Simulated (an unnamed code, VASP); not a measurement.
# Cross-check of Sb between VASP and the unnamed code, part 3 of 3

One calculation is typed for both programs; each brings its own data sets. How far apart do they land? The cell is taken from a series of runs on this material, whose earlier steps may have relaxed, scaled, displaced or heated it; both programs get it as it stands.

VASP 6.6.1 and the unnamed code.

So far: Starting point; the unnamed code: zone-centre phonons, PBE; VASP: zone-centre phonons, PBE.

## Step 3: VASP: zone-centre phonons, PBE (continued)

Level of this step: PBE; plane waves and PAW (Sb) (VASP).

Numbers of over 12 decimals in the logs are rounded to 6 here.

Parts of OUTCAR (step 3):

```text
ion  position               nearest neighbor table
   1  0.333  0.667  0.399-   2 2.89   2 2.89   2 2.89
   2  0.667  0.333  0.339-   1 2.89   1 2.89   1 2.89

  LATTYP: Found a hexagonal cell.
 ALAT       =     4.1231052764
 C/A-ratio  =     6.5678652823

 Subroutine GETGRP returns: Found 12 space group operations
 (whereof  6 operations were pure point group operations)

The static configuration has the point symmetry C_3v.
 The point group associated with its full space group is D_3d.

 Found     12 irreducible k-points:

   k-points           NKPTS =     12   k-points in BZ     NKDIM =     12   number of bands    NBANDS=     11

   dimension x,y,z NGX =    30 NGY =   30 NGZ =  200
   dimension x,y,z NGXF=    60 NGYF=   60 NGZF=  400

   ENCUT  =  500.0 eV  36.75 Ry    6.06 a.u.   7.52  7.52 49.37*2*pi/ulx,y,z

   NELECT =      10.0000    total number of electrons

 k-points in reciprocal lattice and weights: Automatic mesh
   0.00000000  0.00000000  0.00000000       0.012
   0.11111111  0.00000000  0.00000000       0.074
   0.22222222  0.00000000  0.00000000       0.074
   0.33333333  0.00000000  0.00000000       0.074
   0.44444444  0.00000000  0.00000000       0.074
   0.11111111  0.11111111  0.00000000       0.074
   0.22222222  0.11111111  0.00000000       0.148
   0.33333333  0.11111111  0.00000000       0.148
   0.44444444  0.11111111  0.00000000       0.074
   0.22222222  0.22222222  0.00000000       0.074
   0.33333333  0.22222222  0.00000000       0.148
   0.33333333  0.33333333  0.00000000       0.025

 dipolmoment           0.000000      0.000000      0.000000 electrons x Angstroem

 average (electrostatic) potential at core
       1 -95.3841       2 -95.3841

  Total        0.0325987      0.0325987      0.1326489      0.0000000      0.0000000      0.0000000
  in kB        0.1310034      0.1310034      0.5330723      0.0000000      0.0000000      0.0000000
  external PRESSURE =       0.2650264 kB  Pullay stress =       0.0000000 kB

  energy-cutoff  :      500.00
  volume of cell :      398.68
      direct lattice vectors                 reciprocal lattice vectors
     4.123105276  0.000000000  0.000000000     0.242535646  0.140028020  0.000000000
    -2.061552638  3.570713912  0.000000000     0.000000000  0.280056041  0.000000000
     0.000000000  0.000000000 27.080000000     0.000000000  0.000000000  0.036927622

 POSITION                                       TOTAL-FORCE (eV/Angst)
 -----------------------------------------------------------------------------------
     -0.00000      2.38048     10.81680        -0.000000      0.000000      0.082395
      2.06155      1.19024      9.18320         0.000000     -0.000000     -0.082395
 -----------------------------------------------------------------------------------
    total drift:                               -0.000000     -0.000000      0.000002

 MACROSCOPIC STATIC DIELECTRIC TENSOR (including local field effects in DFT)
 ------------------------------------------------------
           3.907368     0.000000    -0.000000
           0.000000     3.907368    -0.000000
          -0.000000     0.000000     1.167087
 ------------------------------------------------------

 PIEZOELECTRIC TENSOR (including local field effects)  for field in x, y, z        (C/m^2)
          XX          YY          ZZ          XY          YZ          ZX
  --------------------------------------------------------------------------------
  x     0.00000     0.00000     0.00000    -0.00000     0.00000     0.00000
  y     0.00000     0.00000     0.00000     0.00000    -0.00000     0.00000
  z    -0.00000    -0.00000     0.00000     0.00000    -0.00000     0.00000

 BORN EFFECTIVE CHARGES (including local field effects) (in |e|, cummulative output)
 ---------------------------------------------------------------------------------
 ion    1
    1     0.00000     0.00000     0.00000
    2     0.00000     0.00000     0.00000
    3     0.00000     0.00000     0.00000
 ion    2
    1    -0.00000     0.00000     0.00000
    2    -0.00000    -0.00000     0.00000
    3     0.00000     0.00000    -0.00000

 Eigenvectors and eigenvalues of the dynamical matrix
 ----------------------------------------------------

   1 f  =    6.052754 THz    38.030575 2PiTHz  201.898140 cm-1    25.032168 meV
             X         Y         Z           dx          dy          dz
     -0.000000  2.380476 10.816796     0.000000    0.000000    0.707107
      2.061553  1.190238  9.183204    -0.000000    0.000000   -0.707107

   2 f  =    4.827103 THz    30.329583 2PiTHz  161.014827 cm-1    19.963285 meV
             X         Y         Z           dx          dy          dz
     -0.000000  2.380476 10.816796    -0.707107    0.000005   -0.000000
      2.061553  1.190238  9.183204     0.707107   -0.000005   -0.000000

   3 f  =    4.827103 THz    30.329583 2PiTHz  161.014827 cm-1    19.963285 meV
             X         Y         Z           dx          dy          dz
     -0.000000  2.380476 10.816796    -0.000005   -0.707107   -0.000000
      2.061553  1.190238  9.183204     0.000005    0.707107    0.000000

   4 f  =    0.000000 THz     0.000000 2PiTHz    0.000002 cm-1     0.000000 meV
             X         Y         Z           dx          dy          dz
     -0.000000  2.380476 10.816796     0.000000    0.705272    0.050903
      2.061553  1.190238  9.183204     0.000000    0.705272    0.050903

   5 f/i=    0.000000 THz     0.000000 2PiTHz    0.000000 cm-1     0.000000 meV
             X         Y         Z           dx          dy          dz
     -0.000000  2.380476 10.816796     0.707107   -0.000000   -0.000000
      2.061553  1.190238  9.183204     0.707107   -0.000000   -0.000000

   6 f/i=    0.000000 THz     0.000001 2PiTHz    0.000003 cm-1     0.000000 meV
             X         Y         Z           dx          dy          dz
     -0.000000  2.380476 10.816796     0.000000   -0.050903    0.705272
      2.061553  1.190238  9.183204     0.000000   -0.050903    0.705272

 MACROSCOPIC STATIC DIELECTRIC TENSOR IONIC CONTRIBUTION
 ------------------------------------------------------
           0.000000     0.000000    -0.000000
           0.000000     0.000000    -0.000000
          -0.000000    -0.000000     0.000000
 ------------------------------------------------------

 ELASTIC MODULI CONTR FROM IONIC RELAXATION (kBar)
 Direction    XX          YY          ZZ          XY          YZ          ZX
 --------------------------------------------------------------------------------
 XX         -29.1779    -10.6332    -43.4545     -0.0000    -22.6580      0.0000
 YY         -10.6332    -29.1779    -43.4545      0.0000     22.6580     -0.0000
 ZZ         -43.4545    -43.4545    -94.8627      0.0000     -0.0000     -0.0000
 XY          -0.0000      0.0000      0.0000     -9.2724      0.0000    -23.3384
 YZ         -22.6580     22.6580     -0.0000      0.0000    -55.3672      0.0000
 ZX           0.0000     -0.0000     -0.0000    -23.3384      0.0000    -58.7422
 --------------------------------------------------------------------------------

 PIEZOELECTRIC TENSOR IONIC CONTR  for field in x, y, z        (C/m^2)
          XX          YY          ZZ          XY          YZ          ZX
  --------------------------------------------------------------------------------
  x    -0.00000     0.00000     0.00000    -0.00000     0.00000    -0.00000
  y    -0.00000     0.00000     0.00000    -0.00000    -0.00000    -0.00000
  z    -0.00000    -0.00000    -0.00000     0.00000    -0.00000    -0.00000

 vacuum level on the upper side and lower side of the slab         1.733         1.733
```

The gap is read on the k-mesh alone, so it is an upper bound where the band edges lie off the mesh. Energies printed during the response cycles are not total energies of the cell. The dielectric response converges more slowly with the mesh than energies do, so tensor and charges may still move on a finer one.

## Step 4: Side by side

Known differences besides the potentials themselves: fixed occupations in the unnamed code, narrow Gaussian smearing in VASP; the unnamed code cuts the interaction across the vacuum, VASP repeats the sheet with a dipole correction (LDIPOL); VASP's response is taken on the typed mesh, the unnamed code refines its own for the field response alone; the data sets hold 30 valence electrons in the unnamed code (on its default PAW (the set named soft_2) files) and 10 in VASP; the cutoff is 420 eV in the unnamed code and 500 eV in VASP. Total energies have different zeros and are not compared.

The two programs side by side:

| quantity | unnamed code | VASP | difference |
| --- | --- | --- | --- |
| optical mode 1 to 2 (cm⁻¹) | 159.0 | 161.0 | -1.28 % |
| optical mode 3 (cm⁻¹) | 198.4 | 201.9 | -1.73 % |

Not compared: the dielectric constant (it scales with the vacuum, whose height the programs need not share). Modes are paired by rising frequency, not by their patterns, so a pair may set unlike modes beside each other; they are those without the splitting of longitudinal modes. Where the cell holds vacuum, a pressure given here is an average over it and none of the material.

## Step 5: What came out

| Property | Result |
| --- | --- |
| r.m.s. difference of the optical zone-centre modes, each program's sorted by frequency (zone-centre phonons, PBE) | 2.6 cm⁻¹ |
| difference in optical mode 3 (zone-centre phonons, PBE) | -1.7 % |

The r.m.s. difference of the optical zone-centre modes, each program's sorted by frequency is 2.6 cm⁻¹ (zone-centre phonons, PBE). The data sets hold unlike numbers of valence electrons (30 in the unnamed code and 10 in VASP), so part of the differences may come from the potentials. Among the rows given in per cent, the largest difference of the zone-centre phonons, PBE pair is in optical mode 3, -1.7 %. How closely two codes agree says nothing of how well the functional describes the real material.

Wall times of the underlying runs (PBE, Sb, 2 atoms, k-mesh 9×9×1), on shared hosts:

| program | run | cutoff | hardware | wall time |
| --- | --- | --- | --- | --- |
| VASP | DFPT phonons and dielectric response | 500 eV | 2 MPI ranks of AMD EPYC 7R43 (Zen 3) | not given |
| unnamed code | DFPT phonons and Raman tensors | 420 eV | 8 threads of Arm Neoverse V1 | 5 min |

## A check: the dipole correction in a response run

The input of VASP's phonon run of Sb at PBE combines linear response (IBRION = 8) with the dipole correction (LDIPOL). VASP doesn't warn of that, but in this version the combination can spoil the modes that move atoms along the normal.

The rerun leaves the dipole correction out. Changes to INCAR:

```diff
-LDIPOL = .TRUE.
-IDIPOL = 3
-DIPOL = 0.5 0.5 0.369
-LVHAR = .TRUE.
-KPAR = 2
+KPAR = 4
```

KPAR shares the k points among the ranks. Before and after:

| run | LDIPOL |
| --- | --- |
| first run | on |
| rerun | off |
| finite displacements | on |

The modes in cm⁻¹, with imaginary ones negative and each column sorted, so that a row need not be the same vibration throughout:

| no. | first run | rerun | finite displacements | unnamed code, unchanged |
| --- | --- | --- | --- | --- |
| 1 | 0.0 | 0.0 | 0.0 | 0.0 |
| 2 | 0.0 | 0.0 | 0.0 | 0.0 |
| 3 | 0.0 | 0.0 | 0.0 | 0.0 |
| 4 | 161.0 | 161.0 | 160.8 | 159.0 |
| 5 | 161.0 | 161.0 | 160.8 | 159.0 |
| 6 | 201.9 | 201.8 | 201.8 | 198.4 |

Finite displacements (IBRION = 6) are an independent check, and do work with the dipole correction. Row by row, the rerun and that check differ by at most 0.3 cm⁻¹. Differences are taken before rounding. The first run was on 2 MPI ranks of AMD EPYC 7R43 (Zen 3), shared host. The new runs used another build of VASP 6.6.1, on 4 MPI ranks of AMD EPYC (Zen 4) in a virtual machine, shared host.

Row by row, the first run and the rerun differ by at most 0.2 cm⁻¹. Row by row, the rerun and the unnamed code differ by at most 3.4 cm⁻¹. The other numbers above are still those of the first settings.

[Lines on the potential files, build, host, timing and source positions are cut from VASP's logs without a mark.]

[Logs are printed without paths, hosts, clocks, repeated set-up lines and the standing remarks that a program may print on its own settings, such as how far it seeks lower states.]

[Hosts, paths, dates, database ids (printed as entryN), source tags and the programs' standing remarks are cut or masked in the printed files.]

[VASP runs that did not converge can be left out without a line of their own.]
